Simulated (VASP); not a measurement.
# As in VASP: settings compared

Aim: see how the results for As move with the level of theory and the settings. Levels: r2SCANh, r2SCAN, PBE. Tasks: single point, relaxation of cell and atoms.

Program: VASP 6.6.1. These are calculated values, not measurements. Logs are shortened: lines on timing, memory, paths and dates and some standing lists are left out, and cuts for length are marked.

**1. The cell of the first run**

The cell holds a slab with vacuum, 2 atoms: a = 3.575 Å, b = 3.575 Å, c = 26.416 Å, α = 90.00°, β = 90.00°, γ = 120.00°.

**2. Single point, r2SCANh**

File POSCAR:

```
As
1.0
    3.5749013640      0.0000000000      0.0000000000
   -1.7874506820      3.0959553972      0.0000000000
    0.0000000000      0.0000000000     26.4156438000
As
2
Direct
    0.3333333333      0.6666666667      0.3206195636
    0.6666666667      0.3333333333      0.3724478490
```

File INCAR.step1:

```
PREC = Accurate ; ENCUT = 520
EDIFF = 1E-5 ; ISMEAR = 0
SIGMA = 0.01 ; LREAL = False
LASPH = True ; NELM = 60
ALGO = Normal ; ISIF = 2
LWAVE = True ; LCHARG = False
LDIPOL = True ; IDIPOL = 3
DIPOL = 0.5 0.5 0.347 ; NBANDS = 12
GGA = PE
```

File INCAR.step2:

```
PREC = Accurate ; ENCUT = 520
EDIFF = 1E-7 ; ISMEAR = 0
SIGMA = 0.01 ; LREAL = False
LASPH = True ; NELM = 60
ALGO = Normal ; ISIF = 2
LWAVE = False ; LCHARG = False
LDIPOL = True ; IDIPOL = 3
DIPOL = 0.5 0.5 0.347 ; METAGGA = R2SCAN
LHFCALC = True ; AEXX = 0.1
LMIXTAU = True ; PRECFOCK = Normal
NBANDS = 12 ; ISTART = 1
```

File KPOINTS:

```
Automatic mesh
0
Gamma
  6 6 1
```

Potentials or basis: VASP PAW PBE potentials, release 64 (As).

The run is started by

```console
> cat potpaw_PBE.64/As/POTCAR > POTCAR
> cp INCAR.step1 INCAR
> mpirun -np 1 vasp_std > vasp.out
> cp INCAR.step2 INCAR
> mpirun -np 1 vasp_std > vasp.out
```

OUTCAR:

```text
PREC = Accurate
   ENCUT = 520
   EDIFF = 1E-7
   ISMEAR = 0
   LREAL = False
   LASPH = True
   NELM = 60
   ISIF = 2
   METAGGA = R2SCAN
   LHFCALC = True
   AEXX = 0.1
   PRECFOCK = Normal
   ISTART = 1

 ion  position               nearest neighbor table
   1  0.333  0.667  0.321-   2 2.48   2 2.48   2 2.48
   2  0.667  0.333  0.372-   1 2.48   1 2.48   1 2.48

  LATTYP: Found a hexagonal cell.
 ALAT       =     3.5749013640
 C/A-ratio  =     7.3891951442

  Lattice vectors:

 A1 = (   3.5749013640,   0.0000000000,   0.0000000000)
 A2 = (  -1.7874506820,   3.0959553972,   0.0000000000)
 A3 = (   0.0000000000,   0.0000000000,  26.4156438000)

Analysis of symmetry for initial positions (statically):
=====================================================================
 Subroutine PRICEL returns:
 Original cell was already a primitive cell.

 Routine SETGRP: Setting up the symmetry group for a
 hexagonal supercell.

 Subroutine GETGRP returns: Found 12 space group operations
 (whereof  6 operations were pure point group operations)
 out of a pool of 24 trial point group operations.

The static configuration has the point symmetry C_3v.
 The point group associated with its full space group is D_3d.

Analysis of symmetry for dynamics (positions and initial velocities):
=====================================================================
 Subroutine PRICEL returns:
 Original cell was already a primitive cell.

 Routine SETGRP: Setting up the symmetry group for a
 hexagonal supercell.

 Subroutine GETGRP returns: Found 12 space group operations
 (whereof  6 operations were pure point group operations)
 out of a pool of 24 trial point group operations.

The dynamic configuration has the point symmetry C_3v.
 The point group associated with its full space group is D_3d.

 Subroutine INISYM returns: Found 12 space group operations
 (whereof  6 operations are pure point group operations),
 and found     1 'primitive' translations

----------------------------------------------------------------------------------------

                                     Primitive cell

  volume of cell :     292.3613

  direct lattice vectors                    reciprocal lattice vectors
     3.574901364  0.000000000  0.000000000     0.279727998  0.161501035  0.000000000
    -1.787450682  3.095955397  0.000000000     0.000000000  0.323002069  0.000000000
     0.000000000  0.000000000 26.415643800     0.000000000  0.000000000  0.037856355

  length of vectors
     3.574901364  3.574901364 26.415643800     0.323002069  0.323002069  0.037856355

  position of ions in fractional coordinates (direct lattice)
     0.333333333  0.666666667  0.320619564
     0.666666667  0.333333333  0.372447849

  ion indices of the primitive-cell ions
   primitive index   ion index
                 1           1
                 2           2

----------------------------------------------------------------------------------------

 KPOINTS: Automatic mesh

Automatic generation of k-mesh.
 Grid dimensions read from file:
 generate k-points for:    6    6    1

 Generating k-lattice:

  Cartesian coordinates                     Fractional coordinates (reciprocal lattice)
     0.046621333  0.026916839  0.000000000     0.166666667  0.000000000  0.000000000
     0.000000000  0.053833678  0.000000000     0.000000000  0.166666667  0.000000000
     0.000000000  0.000000000  0.037856355     0.000000000  0.000000000  1.000000000

  Length of vectors
     0.053833678  0.053833678  0.037856355

  Shift w.r.t. Gamma in fractional coordinates (k-lattice)
     0.000000000  0.000000000  0.000000000

 Subroutine IBZKPT returns following result:
 ===========================================

 Found      7 irreducible k-points:

 Following reciprocal coordinates:
            Coordinates               Weight
  0.000000  0.000000  0.000000      1.000000
  0.166667 -0.000000  0.000000      6.000000
  0.333333 -0.000000  0.000000      6.000000
  0.500000 -0.000000  0.000000      3.000000
  0.166667  0.166667  0.000000      6.000000
  0.333333  0.166667  0.000000     12.000000
  0.333333  0.333333  0.000000      2.000000
   k-points           NKPTS =      7   k-points in BZ     NKDIM =     36   number of bands    NBANDS=     12
   number of dos      NEDOS =    301   number of ions     NIONS =      2
   total plane-waves  NPLWV = 153664
   dimension x,y,z NGX =    28 NGY =   28 NGZ =  196
   dimension x,y,z NGXF=    56 NGYF=   56 NGZF=  392
   ions per type =               2
   NGX,Y,Z   is equivalent  to a cutoff of  13.02, 13.02, 12.34 a.u.
   NGXF,Y,Z  is equivalent  to a cutoff of  26.04, 26.04, 24.67 a.u.
 SYSTEM =  unknown system
   PREC   = accura    normal or accurate (medium, high low for compatibility)
   ISTART =      1    job   : 0-new  1-cont  2-samecut
   ICHARG =      0    charge: 1-file 2-atom 10-const
   ISPIN  =      1    spin polarized calculation?
   LNONCOLLINEAR =      F non collinear calculations
   LSORBIT =      F    spin-orbit coupling
   LASPH  =      T    aspherical Exc in radial PAW
   ENCUT  =  520.0 eV  38.22 Ry    6.18 a.u.   6.65  6.65 49.12*2*pi/ulx,y,z
   NELM   =     60;   NELMIN=  2; NELMDL=  0     # of ELM steps
   EDIFF  = 0.1E-06   stopping-criterion for ELM
   LREAL  =      F    real-space projection
   EDIFFG = 0.1E-05   stopping-criterion for IOM
   NSW    =      0    number of steps for IOM
   IBRION =     -1    ionic relax: 0-MD 1-quasi-New 2-CG
   NFREE  =      0    steps in history (QN), initial steepest desc. (CG)
   ISIF   =      2    stress and relaxation
   ISYM   =      3    0-nonsym 1-usesym 2-fastsym
   POTIM  = 0.5000    time-step for ionic-motion
   TEBEG  =    0.0;   TEEND  =   0.0 temperature during run
   PSTRESS=    0.0 pullay stress
   NELECT =      10.0000    total number of electrons
   NUPDOWN=      -1.0000    fix difference up-down
   EMIN   =  10.00;   EMAX   =-10.00  energy-range for DOS
   EFERMI =   0.00;   METHOD = LEGACY
   ISMEAR =     0;   SIGMA  =   0.01  broadening in eV -4-tet -1-fermi 0-gaus
   EFERMI_NEDOS =   21; number of points for ismear=-14 and -15
   IALGO  =     38    algorithm
   IMIX   =      1    mixing-type and parameters
     AMIX     =   0.40;   BMIX     =  1.00
     AMIX_MAG =   1.60;   BMIX_MAG =  1.00
  volume/ion in A,a.u.               =     146.18       986.48
  Fermi-wavevector in a.u.,A,eV,Ry     =   0.531416  1.004231  3.842329  0.282403
  Thomas-Fermi vector in A             =   1.554431
   LORBIT       =      0    0 simple, 1 ext, 2 COOP (PROOUT), +10 PAW based schemes
   METAGGA = R2SCAN    functional components
   LHFCALC =     T    Hartree Fock is set to
   PRECFOCK=normal    Normal, Fast or Accurate (Low or Medium for compatibility)
   ENCUT4O =  -1.0   cutoff for four orbital integrals eV
   NKREDX  =     1    reduce k-point grid by
   NKREDY  =     1    reduce k-point grid by
   NKREDZ  =     1    reduce k-point grid by
   AEXX    =    0.1000 exact exchange contribution
   HFSCREEN=    0.0000 screening length (either q_TF or 0.3 A-1)
   HFSCREENC=   0.0000 screening length for correlation (either q_TF or 0.3 A-1)
   ENCUTFOCK=  -1.0 apply spherical cutoff to Coloumb kernel
   IVDW    =     0    specifies the selected vdW correction
   LEPSILON=     F    determine dielectric tensor
   LRPA    =     F    only Hartree local field effects (RPA)
 non-spin polarized calculation
 Gauss-broadening in eV      SIGMA  =   0.01
  energy-cutoff  :      520.00
  volume of cell :      292.36
 maximum number of plane-waves:      7971
 NGX is ok and might be reduce to    28
  NGX = 20; NGY = 20; NGZ =150

 number of electron      10.0000001 magnetization

 dipolmoment           0.000000      0.000000      0.000001 electrons x Angstroem

 Free energy of the ion-electron system (eV)
  ---------------------------------------------------
  ext. energy  EPLUGINS =         0.00000000
  ---------------------------------------------------
  free energy    TOTEN  =       -28.69190755 eV

  energy without entropy =      -28.69190755  energy(sigma->0) =      -28.69190755

 E-fermi :  -4.4747     XC(G=0):  -1.7549

 val. band max:       -4.5451855342   @ k =   0.0000   0.0000   0.0000
 cond. band min:      -2.0916560462   @ k =   0.3333  -0.0000   0.0000
 fundamental gap:      2.4535294879
 Fermi energy:        -4.4746740003

 k-point     1 :       0.0000    0.0000    0.0000
  band No.  band energies     occupation
      1     -19.2631      2.00000
      2     -12.1097      2.00000
      3      -5.0341      2.00000
      4      -4.5452      2.00000
      5      -4.5452      2.00000
      6      -1.5324      0.00000
      7      -0.1496      0.00000
      8      -0.1496      0.00000
      9       1.3653      0.00000
     10       1.4571      0.00000
     11       1.8340      0.00000
     12       2.0851      0.00000

 k-point     2 :       0.1667   -0.0000    0.0000
  band No.  band energies     occupation
      1     -18.8543      2.00000
      2     -12.0831      2.00000
      3      -6.9340      2.00000
      4      -5.2812      2.00000
      5      -4.8859      2.00000
      6      -1.3852      0.00000
      7       0.5801      0.00000
      8       0.7054      0.00000
      9       1.8341      0.00000
     10       1.9136      0.00000
     11       2.2684      0.00000
     12       2.5350      0.00000
[... 46 lines left out ...]
 k-point     6 :       0.3333    0.1667    0.0000
  band No.  band energies     occupation
      1     -16.6636      2.00000
      2     -13.9791      2.00000
      3      -8.4812      2.00000
      4      -7.5033      2.00000
      5      -5.7518      2.00000
      6      -0.9262      0.00000
      7      -0.0034      0.00000
      8       0.9118      0.00000
      9       3.6336      0.00000
     10       4.3216      0.00000
     11       4.5538      0.00000
     12       4.9919      0.00000

 k-point     7 :       0.3333    0.3333    0.0000
  band No.  band energies     occupation
      1     -15.2717      2.00000
      2     -15.2716      2.00000
      3      -9.3336      2.00000
      4      -6.6329      2.00000
      5      -6.6329      2.00000
      6      -1.6787      0.00000
      7       1.1933      0.00000
      8       1.1934      0.00000
      9       4.8150      0.00000
     10       5.7460      0.00000
     11       5.7464      0.00000
     12       6.4895      0.00000

------------------------ aborting loop because EDIFF is reached ----------------------------------------

 vacuum level on the upper side and lower side of the slab       (xc-potential included)         0.003         0.003

  FORCE on cell =-STRESS in cart. coord.  units (eV):
  Direction    XX          YY          ZZ          XY          YZ          ZX
  --------------------------------------------------------------------------------------
  -------------------------------------------------------------------------------------
  Total       -0.1711637     -0.1711637     -0.1719847      0.0000000      0.0000000     -0.0000000
  in kB       -0.9379987     -0.9379987     -0.9424982      0.0000000      0.0000000     -0.0000000
  external PRESSURE =      -0.9394986 kB  Pullay stress =       0.0000000 kB

 VOLUME and BASIS-vectors are now :
 -----------------------------------------------------------------------------
  energy-cutoff  :      520.00
  volume of cell :      292.36
      direct lattice vectors                 reciprocal lattice vectors
     3.574901364  0.000000000  0.000000000     0.279727998  0.161501035  0.000000000
    -1.787450682  3.095955397  0.000000000     0.000000000  0.323002069  0.000000000
     0.000000000  0.000000000 26.415643800     0.000000000  0.000000000  0.037856355

 POSITION                                       TOTAL-FORCE (eV/Angst)
 -----------------------------------------------------------------------------------
     -0.00000      2.06397      8.46937         0.000000      0.000000      0.120016
      1.78745      1.03199      9.83845        -0.000000     -0.000000     -0.120016
 -----------------------------------------------------------------------------------
    total drift:                                0.000000     -0.000000      0.000030

  FREE ENERGIE OF THE ION-ELECTRON SYSTEM (eV)
  ---------------------------------------------------
  free  energy   TOTEN  =       -28.6919075508 eV

  energy  without entropy=      -28.6919075508  energy(sigma->0) =      -28.69190755

 vacuum level on the upper side and lower side of the slab         1.454         1.454
```

Run time: 5.3 min. Hardware: 1 thread of Intel Xeon 6975P-C (Granite Rapids), shared host; peak memory 0.44 GiB.

What came out:

```
Free energy            : -28.6919 eV
Largest force          : 0.120 eV/Å
Band gap on the k mesh : 2.45 eV (least direct gap 3.01 eV)
```

Forces in eV/Å, atoms in the order of the input:
```
As   0.000  0.000  0.120
As   0.000  0.000 -0.120
```

Caveat: the PAW data sets were made with another functional, which shifts forces and pressure a little.

**3. Relaxation of cell and atoms, r2SCAN**

This run uses another cell than the first one.

File POSCAR:

```
As
1.0
    3.6043654847      0.0000000000      0.0000000000
   -1.8021827423      3.1214720742      0.0000000000
    0.0000000000      0.0000000000     26.4156438000
As
2
Direct
    0.3333333333      0.6666666667      0.3202006446
    0.6666666667      0.3333333333      0.3728667680
```

File INCAR.step1:

```
  PREC = Accurate
  ENCUT = 600
  ISMEAR = -1
  SIGMA = 0.02
  LREAL = F
  LASPH = T
  NELM = 60
  LDIPOL = T
  IDIPOL = 3
  DIPOL = 0.5 0.5 0.347
  GGA = PE
  ALGO = Normal
  EDIFF = 1E-4
  LWAVE = T
  LCHARG = F
```

File INCAR.step2:

```
  PREC = Accurate
  ENCUT = 600
  EDIFF = 1E-7
  ISMEAR = -1
  SIGMA = 0.02
  LREAL = F
  LASPH = T
  NELM = 60
  ALGO = Normal
  ISIF = 3
  LWAVE = F
  LCHARG = F
  LDIPOL = T
  IDIPOL = 3
  DIPOL = 0.5 0.5 0.347
  METAGGA = R2SCAN
  LMIXTAU = T
  IBRION = 2
  NSW = 80
  EDIFFG = -0.005
  ISTART = 1
```

File KPOINTS:

```
regular mesh
0
Gamma
  12 12 1
```

Potentials or basis: VASP PAW PBE potentials, release 64 (As).

The run is started by

```console
> cat potpaw_PBE.64/As/POTCAR > POTCAR
> cp INCAR.step1 INCAR
> mpirun -np 1 vasp_std > vasp.out
> cp INCAR.step2 INCAR
> mpirun -np 1 vasp_std > vasp.out
```

OUTCAR:

```text
PREC = Accurate
   ENCUT = 600
   EDIFF = 1E-7
   ISMEAR = -1
   LREAL = F
   LASPH = T
   NELM = 60
   ISIF = 3
   METAGGA = R2SCAN
   IBRION = 2
   NSW = 80
   EDIFFG = -0.005
   ISTART = 1

 ion  position               nearest neighbor table
   1  0.333  0.667  0.320-   2 2.50   2 2.50   2 2.50
   2  0.667  0.333  0.373-   1 2.50   1 2.50   1 2.50

  LATTYP: Found a hexagonal cell.
 ALAT       =     3.6043654847
 C/A-ratio  =     7.3287916867

  Lattice vectors:

 A1 = (   3.6043654847,   0.0000000000,   0.0000000000)
 A2 = (  -1.8021827423,   3.1214720742,   0.0000000000)
 A3 = (   0.0000000000,   0.0000000000,  26.4156438000)

Analysis of symmetry for initial positions (statically):
[... 302 lines left out ...]
  band No.  band energies     occupation
      1     -18.4483      2.00000
      2     -11.5432      2.00000
      3      -4.7214      2.00000
      4      -4.2531      2.00000
      5      -4.2531      2.00000
      6      -1.7352      0.00000
      7      -0.4216      0.00000
      8      -0.4216      0.00000
      9       1.3000      0.00000
[... 205 lines left out ...]
 k-point    19 :       0.3333    0.3333    0.0000
  band No.  band energies     occupation
      1     -14.5979      2.00000
      2     -14.5978      2.00000
      3      -8.8614      2.00000
      4      -6.2619      2.00000
      5      -6.2619      2.00000
      6      -1.8994      0.00000
      7       0.8851      0.00000
      8       0.8852      0.00000
      9       4.6261      0.00000

------------------------ aborting loop because EDIFF is reached ----------------------------------------

 vacuum level on the upper side and lower side of the slab       (xc-potential included)         0.007         0.006

  FORCE on cell =-STRESS in cart. coord.  units (eV):
  Direction    XX          YY          ZZ          XY          YZ          ZX
  --------------------------------------------------------------------------------------
  -------------------------------------------------------------------------------------
  Total       -0.0037104     -0.0037104      0.0000677     -0.0000000     -0.0000000      0.0000000
  in kB       -0.0204233     -0.0204233      0.0003725     -0.0000000     -0.0000000      0.0000000
  external PRESSURE =      -0.0134914 kB  Pullay stress =       0.0000000 kB
[... 17 lines left out ...]
  FREE ENERGIE OF THE ION-ELECTRON SYSTEM (eV)
  ---------------------------------------------------
  free  energy   TOTEN  =       -29.3836630432 eV

  energy  without entropy=      -29.3836630432  energy(sigma->0) =      -29.38366304

 reached required accuracy - stopping structural energy minimisation

 vacuum level on the upper side and lower side of the slab         1.461         1.460
```

OUTCAR.step1:

```text
PREC = Accurate
   ENCUT = 600
   ISMEAR = -1
   LREAL = F
   LASPH = T
   NELM = 60
   GGA = PE
   EDIFF = 1E-4

 ion  position               nearest neighbor table
[... 447 lines left out ...]
     -0.00000      2.08098      8.45831         0.000000     -0.000000     -0.090196
      1.80218      1.04049      9.84952        -0.000000      0.000000      0.090196
 -----------------------------------------------------------------------------------
    total drift:                                0.000000     -0.000000      0.000117

  FREE ENERGIE OF THE ION-ELECTRON SYSTEM (eV)
  ---------------------------------------------------
  free  energy   TOTEN  =        -9.3330588243 eV

  energy  without entropy=       -9.3330588243  energy(sigma->0) =       -9.33305882

 vacuum level on the upper side and lower side of the slab         1.426         1.425
```

Wall time 19 min (1 thread of Intel Xeon 6975P-C (Granite Rapids), shared host); peak memory 0.58 GiB.

What came out:

| Item | Value |
| --- | --- |
| Free energy | -29.3837 eV |
| Relaxed cell | a = 3.575 Å, b = 3.575 Å, c = 26.301 Å, α = 90.00°, β = 90.00°, γ = 120.00° |
| Space group after relaxing (to 0.1 Å) | P-3m1 (No. 164) |
| Energy gained by relaxing | 3.8 meV/atom |
| Ionic steps | 4 |
| Band gap on the k mesh | 1.97 eV (least direct gap 2.45 eV) |

Forces on the atoms (eV/Å):
```
As   0.000  0.000 -0.003
As   0.000  0.000  0.003
```

Step by step:
| step | energy change (eV) | largest force (eV/Å) | pressure (GPa) | volume (Å³) |
| --- | --- | --- | --- | --- |
| 1 | 0.0000 | 0.3334 | -0.28 | 297.20 |
| 2 | 0.0019 | 0.4906 | 0.30 | 286.14 |
| 3 | -0.0074 | 0.0444 | -0.02 | 291.90 |
| 4 | -0.0076 | 0.0027 | 0.00 | 291.07 |

Final structure:
```yaml
crystal:
  lattice:
    - [3.57476, 0.00000, 0.00000]
    - [-1.78738, 3.09583, 0.00000]
    - [0.00000, 0.00000, 26.30149]
  atoms:
    - { symbol: As, position: [0.33333, 0.66667, 0.32042] }
    - { symbol: As, position: [0.66667, 0.33333, 0.37264] }
```

Caveat: the PAW data sets were made with another functional, which shifts forces and pressure a little.

(Continued in part 2 of 2.)

Follow-up:

A setting needs another look in one of the VASP runs behind these results (As, r2SCAN, 12×12×1 mesh). ISIF = 3 relaxes the whole cell, including the vector across the vacuum. That length has no physical value to relax to, so the relaxed volume means nothing, and if the vacuum shrinks the periodic images begin to interact. Only the in-plane vectors should relax.

So the calculation was run again with this line in the INCAR, all else as before:

```
LATTICE_CONSTRAINTS = .TRUE. .TRUE. .FALSE.
```

|  | first run | second run |
| --- | --- | --- |
| length of the vector across the vacuum (Å) | 26.301 | 26.416 |
| relaxed length of the first cell vector (Å) | 3.575 | 3.574 |
| relaxed length of the second cell vector (Å) | 3.575 | 3.574 |
| gap on the k mesh (eV) | 1.97 | 1.97 |

The first run's third vector and volume are artefacts of the relaxation. The in-plane vectors agree to 0.002 Å, so those stand.

Both runs used VASP 6.6.1, the later one in a build with local bug fixes that don't change this comparison. The second took 30 min on one core of an Intel Xeon 6975P-C, on a shared host.
